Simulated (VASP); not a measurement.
# A VASP study of ScPbClO2 (BLYP + D4): structure first, properties next, part 4 of 4

Aim: relax ScPbClO2, then compute properties on the relaxed cell. The cell is invented: it takes the structure of a Materials Project entry for BiPbO2F (space group 8 there), with some of its atoms replaced by other elements, volume scaled by an estimate. It may not be a known or stable phase.

VASP 6.6.1, plane waves and PAW; the level of theory is named at each step.

So far, gap on the k-mesh (eV): step 2 (rough relaxation of the start cell) 3.08; step 3 (full relaxation (BLYP + D4)) 2.94.

## Step 6: Density of states (BLYP + D4)

Level of this step: BLYP with D4; plane waves and PAW (Pb_d, Sc_sv, Cl, O); invented cell (VASP).

A density of states needs more k-points than a total energy; ISMEAR = -5 takes tetrahedra, and LORBIT projects the states on the PAW spheres. The mesh is finer than in the run before.

File INCAR:

```
SYSTEM = ScPbClO2
PREC = Accurate
ENCUT = 520
EDIFF = 1E-06
NELM = 100
ISMEAR = -5
SIGMA = 0.05
LREAL = .FALSE.
ALGO = Normal
GGA = B5
ALDAX = 1
AGGAX = 1
AGGAC = 1
ALDAC = 0
IVDW = 13
VDW_S6 = 1
VDW_S8 = 2.34076671
VDW_A1 = 0.44488865
VDW_A2 = 4.0933009
NBANDS = 37
LORBIT = 11
LWAVE = .FALSE.
LCHARG = .FALSE.
KPAR = 2
NEDOS = 2001
```

File POSCAR:

```
ScPbClO2
1.0
    3.1604049888     -1.8262475071      0.0237226300
    3.1604049888      1.8262475071      0.0237226300
   -0.0605173970      0.0000000000      7.5677176766
Pb Sc Cl O
1 1 1 2
Direct
    0.3720433836      0.3720433836      0.7435822550
    0.7049414063      0.7049414063      0.3371561294
    0.0377149051      0.0377149051      0.0835233722
    0.3716090113      0.3716090113      0.3732915355
    0.7054142936      0.7054142936      0.6117467079
```

File KPOINTS:

```
Automatic mesh
0
Gamma
10 10 5
0 0 0
```

Potentials, in the order of the species: Pb_d, Sc_sv, Cl and O (PBE family, release 64).

The run is started by

```console
$ mpirun -np 2 vasp_std
```

Log:

```text
[... set-up lines as in an earlier step ...]
 entering main loop
       N       E                     dE             d eps       ncg     rms          rms(c)
DAV:   1     0.587663872031E+03    0.58766E+03   -0.20276E+04 10434   0.131E+03
DAV:   2     0.395065371691E+02   -0.54816E+03   -0.51521E+03 10480   0.414E+02
DAV:   3    -0.352937590324E+02   -0.74800E+02   -0.71756E+02 13346   0.165E+02
[... 8 lines left out ...]
DAV:  12    -0.306652257286E+02   -0.98058E-04   -0.18739E-04 13540   0.854E-02    0.245E-02
DAV:  13    -0.306652409399E+02   -0.15211E-04   -0.24566E-05 13722   0.316E-02    0.107E-02
DAV:  14    -0.306652419115E+02   -0.97163E-06   -0.35359E-06 12844   0.143E-02
   1 F= -.33138656E+02 E0= -.33138656E+02  d E =0.000000E+00
```

Run time: 92 s. Hardware: 2 MPI ranks of Intel Xeon 6975P-C (Granite Rapids), shared host; peak memory 1 GiB; 3 min of CPU time.

OUTCAR, selected parts (step 6):

```text
   k-points           NKPTS =    141   k-points in BZ     NKDIM =    141   number of bands    NBANDS=     37

   NELECT =      44.0000    total number of electrons

 E-fermi :   4.2272
[... 20 lines left out ...]
  Total      -0.01681    -0.01094     0.00103     0.00000     0.00000    -0.00078
  in kB      -0.30835    -0.20071     0.01883     0.00000     0.00000    -0.01424
  external pressure =       -0.16 kB  Pullay stress =        0.00 kB

 POSITION                                       TOTAL-FORCE (eV/Angst)
 -----------------------------------------------------------------------------------
      2.30662      0.00000      5.64487        -0.000877      0.000000     -0.000619
      4.43540      0.00000      2.58495         0.001232      0.000000     -0.004651
      0.23333      0.00000      0.63387         0.004336      0.000000      0.002655
      2.32628      0.00000      2.84260        -0.001119      0.000000      0.006734
      4.42177      0.00000      4.66299        -0.003573      0.000000     -0.004119
 -----------------------------------------------------------------------------------
    total drift:                               -0.000171     -0.000000     -0.001486

  FREE ENERGIE OF THE ION-ELECTRON SYSTEM (eV)
  ---------------------------------------------------
  free  energy   TOTEN  =       -33.1386560668 eV

  energy  without entropy=      -33.1386560668  energy(sigma->0) =      -33.13865607

[... 7 parts as in an earlier step ...]

[... 9 further parts left out ...]
```

Numbers from this step:

- irreducible k-points: 141
- Fermi energy: 4.227 eV
- pressure: -0.01634 GPa
- valence top at k: 0, 0, 0.4
- conduction bottom at k: 0.5, 0.5, 0.2
- least direct gap at k: -0.3, 0.3, 0.4
- gap on the k-mesh: 2.746 eV
- least direct gap on the k-mesh: 2.988 eV

The density of states has structure finer than the step of the table below, so its rows give means over 1 eV, whole bins alone (the curve runs from -12.0 to 5.99 eV). Peaks (eV: height): total -7.2: 15.4, -2.9: 13.3, -2.0: 9.21, 4.6: 8.70; O p -2.9: 5.34, -2.0: 3.41, -1.6: 3.59, -0.6: 3.53; Sc d 4.0: 6.09, 4.2: 4.57, 4.6: 5.34, 4.9: 5.02; Cl p -3.7: 1.67, -2.9: 1.95, -2.0: 2.16, -1.5: 1.86; Pb p 3.7: 0.506, 4.2: 0.949, 4.6: 0.595, 5.9: 0.791.

States under -12.0 eV and over 6.0 eV are left out. The density of states by energy, zero at the valence-band top; means over each step; 7 of 9 lines; values in states/eV/cell:

```tsv
energy (eV)	total	O p	Sc d	Cl p	Pb p	Pb s	Sc p
-8	0	0	0	0	0	0	0
-7	2.00	0.225	0.0112	0.0265	0.00925	1.05	0.00336
-6	0	0	0	0	0	0	0
-5	0	0	0	0	0	0	0
-4	2.90	0.754	0.109	0.621	0.146	0.0215	0.0304
-3	5.53	2.01	0.359	0.994	0.145	0.0293	0.0889
-2	4.99	1.87	0.302	1.16	0.0812	0.0310	0.0762
-1	3.59	1.53	0.140	0.653	0.0738	0.199	0.0203
0	1.00	0.511	0.0241	0.0949	0.0268	0.0966	0.00276
1	0	0	0	0	0	0	0
2	0	0	0	0	0	0	0
3	1.49	0.140	0.433	0.0217	0.252	0.0133	0.00661
4	4.73	0.215	2.78	0.0898	0.412	0.0210	0.0173
5	5.06	0.401	3.03	0.113	0.315	0.0347	0.0653
```

The gap on this mesh is 2.75 eV, over the 2.68 eV of the band run, since this mesh misses a band edge. In the top eV of the valence band the largest shares in the PAW spheres are O p 49 %, Cl p 11 % and Pb s 8 %. The rest lies in smaller channels or between the spheres.

## Step 7: Optical spectrum (BLYP + D4)

LOPTICS sums transitions from filled to empty bands. NBANDS is raised for it.

INCAR: that of step 6 with these lines changed.

```diff
@@ -5,3 +5,3 @@
 NELM = 100
-ISMEAR = -5
+ISMEAR = 0
 SIGMA = 0.05
@@ -19,3 +19,3 @@
 VDW_A2 = 4.0933009
-NBANDS = 37
+NBANDS = 62
 LORBIT = 11
@@ -24,2 +24,4 @@
 KPAR = 2
-NEDOS = 2001
+LOPTICS = .TRUE.
+NEDOS = 1500
+CSHIFT = 0.1
```

POSCAR is that of step 6.

KPOINTS is that of step 6.

The run is started by

```console
$ mpirun -np 2 vasp_std
```

Log:

```text
[... set-up lines as in an earlier step ...]
 entering main loop
       N       E                     dE             d eps       ncg     rms          rms(c)
DAV:   1     0.554312059748E+03    0.55431E+03   -0.17350E+04 17724   0.783E+02
DAV:   2     0.311307279377E+02   -0.52318E+03   -0.46728E+03 18036   0.278E+02
DAV:   3    -0.366103488589E+02   -0.67741E+02   -0.64981E+02 19136   0.103E+02
[... 8 lines left out ...]
DAV:  12    -0.306652334095E+02   -0.47329E-04   -0.14316E-04 26544   0.827E-02    0.285E-02
DAV:  13    -0.306652416604E+02   -0.82509E-05   -0.27749E-05 25712   0.387E-02    0.131E-02
DAV:  14    -0.306652418966E+02   -0.23623E-06   -0.53183E-06 21698   0.114E-02
   1 F= -.33138656E+02 E0= -.33138656E+02  d E =-.252015E-12
 optical routines
 imaginary and real dielectric function
 recalculating local potential from charge density
 direction            1
 direction            2
 direction            3
```

It took 2.6 min on 2 MPI ranks; peak memory 2.6 GiB; 5.1 min of CPU time.

From OUTCAR (step 7):

```text
   k-points           NKPTS =    141   k-points in BZ     NKDIM =    141   number of bands    NBANDS=     62

   NELECT =      44.0000    total number of electrons

 E-fermi :   4.4299
[... 3 lines left out ...]
    ...
     18       2.2151      2.00000
     19       2.2159      2.00000
     20       2.9602      2.00000
     21       2.9602      2.00000
     22       3.5010      2.00000
     23       7.8375      0.00000
     24       8.1703      0.00000
     25       8.1736      0.00000
     26       8.7816      0.00000
     27      10.4725      0.00000
    ...

  DFT-D4 for vdW energy calculation

  Edisp (eV):   -2.47341

  Total      -0.01757    -0.01170     0.00157     0.00000     0.00000    -0.00079
  in kB      -0.32225    -0.21461     0.02875     0.00000     0.00000    -0.01450
  external pressure =       -0.17 kB  Pullay stress =        0.00 kB

 POSITION                                       TOTAL-FORCE (eV/Angst)
 -----------------------------------------------------------------------------------
      2.30662      0.00000      5.64487        -0.000876      0.000000     -0.000398
      4.43540      0.00000      2.58495         0.001231      0.000000     -0.004333
      0.23333      0.00000      0.63387         0.004339      0.000000      0.002255
      2.32628      0.00000      2.84260        -0.001124      0.000000      0.006736
      4.42177      0.00000      4.66299        -0.003571      0.000000     -0.004260
 -----------------------------------------------------------------------------------
    total drift:                               -0.000179     -0.000000     -0.000777

  FREE ENERGIE OF THE ION-ELECTRON SYSTEM (eV)
  ---------------------------------------------------
  free  energy   TOTEN  =       -33.1386560519 eV

  energy  without entropy=      -33.1386560519  energy(sigma->0) =      -33.13865605

 plasma frequency squared (from intraband transitions) (eV^2)
  --------------------------------------------------------------------------------------
       0.000       0.000      -0.000
       0.000       0.000       0.000
      -0.000       0.000       0.000

[... 7 parts as in an earlier step ...]

[... 9 further parts left out ...]
```

These are independent-particle spectra without excitons or local fields, and fine structure depends on the mesh and on CSHIFT.

Numbers from this step:

| Property | Result |
| --- | --- |
| bands | 62 |
| Fermi energy | 4.430 eV |
| pressure | -0.01694 GPa |
| least direct gap on the k-mesh | 2.989 eV |

Table of imaginary dielectric function by photon energy; read off at these points:

```tsv
photon energy (eV)	xx	zz
0.00	0	0
0.50	0.0148	0.0153
1.00	0.0320	0.0328
1.50	0.0554	0.0561
2.00	0.0938	0.0926
2.50	0.180	0.166
3.00	0.684	0.483
3.50	4.01	2.65
4.00	3.58	6.58
4.50	6.05	7.29
4.78	6.95	7.55
5.00	6.48	8.38
5.50	5.46	6.97
6.00	6.47	7.74
6.50	7.85	6.70
6.65	8.18	6.29
7.00	7.32	6.64
7.50	5.68	4.19
8.00	3.60	3.28
8.50	2.69	2.78
9.00	2.58	2.15
9.50	2.27	1.79
10.00	2.68	1.32
10.19	3.19	1.15
10.50	2.87	1.07
11.00	2.67	1.60
11.50	2.16	1.77
12.00	1.90	1.87
12.50	1.90	2.23
13.00	1.72	2.31
13.50	1.61	2.27
14.00	1.64	1.53
14.50	1.42	1.95
15.00	1.10	1.55
15.50	1.07	1.33
16.00	1.10	1.08
16.50	1.11	1.10
17.00	0.987	1.06
17.50	0.852	0.995
18.00	0.777	0.910
18.50	0.929	0.815
19.00	1.01	0.829
19.50	0.915	0.767
20.00	0.858	0.869
20.50	0.750	0.864
21.00	0.695	0.871
21.50	0.705	0.888
22.00	0.680	0.818
22.50	0.565	0.617
23.00	0.545	0.573
23.50	0.436	0.424
24.00	0.416	0.354
24.50	0.362	0.330
```

Table of real dielectric function by photon energy:

```tsv
photon energy (eV)	xx	zz
0	5.64	5.70
1	5.80	5.85
2	6.37	6.43
3	8.47	8.31
4	7.65	9.97
5	5.12	4.52
6	4.52	2.13
7	-0.0883	-0.403
8	-1.04	-0.615
9	0.219	-0.408
10	1.08	0.148
11	-0.124	1.10
12	0.184	1.21
13	0.234	0.530
14	0.0978	0.517
15	0.0825	-0.0485
16	0.255	0.219
17	0.250	0.300
18	0.409	0.272
19	0.396	0.413
20	0.265	0.553
21	0.343	0.342
22	0.353	0.323
23	0.313	0.136
24	0.446	0.400
```

This mesh misses the point of the least direct gap (2.86 eV in the band run), so the true onset lies lower. The mean of ε2 over directions passes 5 % of its top at 2.92 eV, against a least direct gap of 2.99 eV on this mesh; what lies under the gap is the tail of the broadening by CSHIFT.

## Step 8: Bands along the symmetry lines (TB-mBJ)

This step: TB-mBJ; plane waves and PAW (Pb_d, Sc_sv, Cl, O); invented cell (VASP 6.6.1).

The mesh alone shows little of the dispersion and can miss band extrema, so KPOINTS_OPT adds a path through the symmetry points after the self-consistent cycle. TB-mBJ is a local potential fitted to gaps: it costs far less than a hybrid but gives no energy.

File INCAR:

```
SYSTEM = ScPbClO2
PREC = Accurate
ENCUT = 520
EDIFF = 1E-06
NELM = 150
ISMEAR = 0
SIGMA = 0.05
LREAL = .FALSE.
ALGO = Normal
METAGGA = MBJ
LASPH = .TRUE.
NBANDS = 37
LORBIT = 11
LWAVE = .FALSE.
LCHARG = .FALSE.
KPAR = 2
```

POSCAR is that of step 7.

File KPOINTS:

```
Automatic mesh
0
Gamma
7 7 3
0 0 0
```

File KPOINTS_OPT:

```
Line mode
16
Line-mode
Reciprocal
  0.00000000   0.00000000   0.00000000 GAMMA
 -0.50000000  -0.50000000   0.00000000 Y

 -0.50000000  -0.50000000   0.00000000 Y
 -0.50010231  -0.50010231   0.49941279 F

 -0.50010231  -0.50010231   0.49941279 F
 -0.50000000  -0.50000000   0.50000000 L

 -0.50000000  -0.50000000   0.50000000 L
 -0.66656054  -0.33343946   0.50000000 I

 -0.33343946   0.33343946   0.50000000 I1
  0.00000000   0.00000000   0.50000000 Z

  0.00000000   0.00000000   0.50000000 Z
 -0.49989769  -0.49989769   0.50058721 F1

 -0.50000000  -0.50000000   0.00000000 Y
 -0.66652634  -0.33347366   0.00000000 X1

 -0.33347366   0.33347366   0.00000000 X
  0.00000000   0.00000000   0.00000000 GAMMA

  0.00000000   0.00000000   0.00000000 GAMMA
 -0.50000000   0.00000000   0.00000000 N

 -0.50000000   0.00000000   0.50000000 M
  0.00000000   0.00000000   0.00000000 GAMMA
```

The run is started by

```console
$ mpirun -np 2 vasp_std
```

Log:

```text
[banner, memory and clock lines left out]
running    2 mpi-ranks, on    1 nodes
[...]
[... a notice as in an earlier step ...]

 LDA part: xc-table for (None), standard interpolation
 POSCAR, INCAR and KPOINTS ok, starting setup
[...]
entering main loop
       N       E                     dE             d eps       ncg     rms          rms(c)
DAV:   1     0.184998507717E+04    0.18500E+04   -0.20085E+04  3256   0.130E+03
DAV:   2     0.130861699947E+04   -0.54137E+03   -0.50948E+03  3256   0.413E+02
DAV:   3     0.123366669064E+04   -0.74950E+02   -0.72060E+02  4282   0.165E+02
DAV:   4     0.122977190646E+04   -0.38948E+01   -0.38748E+01  4944   0.419E+01
[...]
DAV:   8     0.123849615756E+04    0.27947E+01   -0.41383E+00  4237   0.133E+01    0.117E+01
DAV:   9     0.123775624049E+04   -0.73992E+00   -0.56277E-01  3875   0.434E+00    0.129E+01
DAV:  10     0.123877205967E+04    0.10158E+01   -0.10290E+00  4555   0.641E+00    0.815E+00
[... 130 further cycles ...]
DAV: 141     0.124341867017E+04   -0.59275E+00   -0.17674E+00  3281   0.582E+00    0.614E+01
DAV: 142     0.124419265444E+04    0.77398E+00   -0.32712E+01  3677   0.411E+01    0.206E+01
DAV: 143     0.124176536212E+04   -0.24273E+01   -0.34738E+00  4027   0.129E+01    0.284E+01
DAV: 144     0.124207010531E+04    0.30474E+00   -0.41911E-01  3599   0.371E+00    0.258E+01
[...]
DAV: 148     0.124034013345E+04   -0.49084E-01   -0.15776E-01  3364   0.209E+00    0.274E+01
DAV: 149     0.123984807269E+04   -0.49206E+00   -0.13190E-01  4867   0.347E+00    0.266E+01
DAV: 150     0.124014519853E+04    0.29713E+00   -0.14124E-01  3620   0.212E+00
|                                                                             |
|           W    W    AA    RRRRR   N    N  II  N    N   GGGG   !!!           |
|           W    W   A  A   R    R  NN   N  II  NN   N  G    G  !!!           |
|           W    W  A    A  R    R  N N  N  II  N N  N  G       !!!           |
|           W WW W  AAAAAA  RRRRR   N  N N  II  N  N N  G  GGG   !            |
|           WW  WW  A    A  R   R   N   NN  II  N   NN  G    G                |
|           W    W  A    A  R    R  N    N  II  N    N   GGGG   !!!           |
|                                                                             |
|     The electronic self-consistency was not achieved in the given           |
|     number of steps (NELM). The forces and other quantities evaluated       |
|     might not be reliable so examine the results carefully. If you find     |
|     spurious results, we suggest increasing NELM, if you were close to      |
|     convergence or switching to a different ALGO or adjusting the           |
|     density mixing parameters otherwise.                                    |
|                                                                             |

   1 F= 0.12401452E+04 E0= 0.12401452E+04  d E =-.134628E-17
 Start KPOINTS_OPT (optional k-point list driver)
k-point batch [1-44\160]
       N       E                     dE             ncg
DAV:   1     0.912076841857E+04   -0.43342E+05     3256
DAV:   2    -0.141396897993E+05   -0.23260E+05     3271
DAV:   3    -0.171100381976E+05   -0.29703E+04     4001
DAV:   4    -0.172714759131E+05   -0.16144E+03     4200
[...]
DAV:   8    -0.172794732092E+05   -0.16097E-03     4782
DAV:   9    -0.172794732160E+05   -0.68264E-05     3133
DAV:  10    -0.172794732166E+05   -0.59547E-06     2290
[...]
k-point batch [133-160\160]
       N       E                     dE             ncg
DAV:   1     0.133897555252E+05   -0.17189E+05     2080
DAV:   2    -0.143319612909E+04   -0.14823E+05     2077
DAV:   3    -0.333286558954E+04   -0.18997E+04     2624
DAV:   4    -0.343691261822E+04   -0.10405E+03     2784
[...]
DAV:   8    -0.344097544601E+04   -0.97477E-04     3124
DAV:   9    -0.344097544959E+04   -0.35786E-05     1921
DAV:  10    -0.344097544990E+04   -0.31099E-06     1466
```

Elapsed: 7 min, on 2 MPI ranks; peak memory 0.69 GiB.

Parts of OUTCAR (step 8):

```text
 k-point     1 :       0.0000    0.0000    0.0000
  band No.  band energies     occupation
    ...
     18       2.2560      2.00000
     19       2.2579      2.00000
     20       2.4416      2.00000
     21       2.4603      2.00000
     22       3.5060      2.00000
     23       8.4423      0.00000
     24       8.5953      0.00000
     25       8.6040      0.00000
     26       9.3869      0.00000
     27      10.6920      0.00000
    ...

  Total     -115.6490513   -115.6814938   -115.5237995      0.0000000      0.0000000     -0.0731415
  in kB    -2120.9444639  -2121.5394421  -2118.6474102      0.0000000      0.0000000     -1.3413784
  external PRESSURE =   -2120.3771054 kB  Pullay stress =       0.0000000 kB

 POSITION                                       TOTAL-FORCE (eV/Angst)
 -----------------------------------------------------------------------------------
      2.30662      0.00000      5.64487        -0.607160      0.000000      1.077990
      4.43540      0.00000      2.58495        -0.548110      0.000000      2.775710
      0.23333      0.00000      0.63387         2.370635      0.000000     -2.239896
      2.32628      0.00000      2.84260        -0.630776      0.000000     -0.767399
      4.42177      0.00000      4.66299        -0.584588      0.000000     -0.846405
 -----------------------------------------------------------------------------------
    total drift:                                2.862842     -0.000000      3.853355

  FREE ENERGIE OF THE ION-ELECTRON SYSTEM (eV)
  ---------------------------------------------------
  free  energy   TOTEN  =      1240.1451985262 eV

  energy  without entropy=     1240.1451985262  energy(sigma->0) =     1240.14519853

[... 8 parts as in an earlier step ...]

[... 11 further parts left out ...]
[key lines of the parts left out:]
E-fermi :   4.4983
```

The electronic loop ended without reaching EDIFF, so its numbers are not used.

## Step 9: Outcome

```
relaxed volume                                                           : 17.47 Å³/atom
relaxed conventional cell a, b, c                                        : 3.651, 3.651, 7.568 Å; angles 90.0, 90.0, 120.0°
space group after relaxing, within 0.02 Å (lengths above averaged to it) : P3m1 (No. 156)
band gap                                                                 : 2.68 eV, indirect (least direct gap of that run 2.86 eV)
gap among the points of the DOS mesh alone, an upper bound               : 2.75 eV
strongest peak of ε2, mean over directions                               : 6.59 eV
ε1 at zero frequency, no local fields, mean                              : 5.66
```

What this shows: With BLYP + D4, ScPbClO2 relaxes to 17.47 Å³/atom in space group P3m1 and has an indirect gap of 2.68 eV. Not obtained: bands along the symmetry lines (TB-mBJ), because the run did not converge. Band structure (BLYP + D4): The path shows an indirect gap of 2.68 eV (valence top at Z, conduction bottom between Y and F). The least direct gap is 2.86 eV. Spin-orbit coupling is left out, and with elements this heavy it would split and shift bands near the edges, and it can change the kind of a small gap. No search among competing phases was made. All values are for a static lattice at zero temperature.

## Mending the failed run

The band run in step 8 didn't reach self-consistency in the 150 steps that NELM allowed. Late in its longest cycle it stood at:

```text
DAV: 148     0.124034013345E+04   -0.49084E-01   -0.15776E-01  3364   0.209E+00    0.274E+01
DAV: 149     0.123984807269E+04   -0.49206E+00   -0.13190E-01  4867   0.347E+00    0.266E+01
DAV: 150     0.124014519853E+04    0.29713E+00   -0.14124E-01  3620   0.212E+00
```

VASP says so:

```text
|     The electronic self-consistency was not achieved in the given           |
|     number of steps (NELM). The forces and other quantities evaluated       |
|     might not be reliable so examine the results carefully. If you find     |
|     spurious results, we suggest increasing NELM, if you were close to      |
|     convergence or switching to a different ALGO or adjusting the           |
|     density mixing parameters otherwise.                                    |
```

The first run and the new tries:

| run | outcome | wall time |
| --- | --- | --- |
| first run | not converged after 150 cycles | 7 min |
| the same settings | not converged after 150 cycles | 9.9 min |
| gentler mixing of the density and more electronic steps | not converged after 500 cycles | 28 min |
| the data sets Pb_d_GW + Sc_sv_GW + Cl_GW + O_GW at 520 eV and more electronic steps | converged after 53 cycles | 3.4 min |

The first run was on 2 MPI ranks of Intel Xeon 6975P-C (Granite Rapids), shared host. The new runs used another build of VASP 6.6.1, on 4 MPI ranks of AMD EPYC (Zen 3) in a virtual machine, shared host. The input that worked differs from the first in these lines:

```diff
-NELM = 150
+NELM = 300
-NBANDS = 37
-KPAR = 2
+KPAR = 4
```

KPAR shares the k points among the ranks. Started by `mpirun -np 4 vasp_std`, it ends with:

```text
DAV:  51     0.124026881116E+04   -0.52132E-05   -0.36983E-09  1560   0.132E-03    0.148E-04
DAV:  52     0.124026880676E+04   -0.43992E-05   -0.28414E-09  1566   0.123E-03    0.156E-04
DAV:  53     0.124026880665E+04   -0.10886E-06   -0.22626E-09  1560   0.102E-03
   1 F= 0.12402688E+04 E0= 0.12402688E+04  d E =-.560262E-15
```

Among its results: gap 3.423 eV. The run that converged has the data sets Pb_d_GW, Sc_sv_GW, Cl_GW and O_GW in place of Pb_d, Sc_sv, Cl and O. Gentler mixing on the first data sets didn't help. The new run's energies have another zero than those of runs on the first data sets.

[Lines on the potential files, build, host, timing and source positions are cut from VASP's logs without a mark.]

[Logs are printed without paths, hosts, clocks, repeated set-up lines and the standing remarks that a program may print on its own settings, such as how far it seeks lower states.]

[Hosts, paths, dates, database ids (printed as entryN), source tags and the programs' standing remarks are cut or masked in the printed files.]
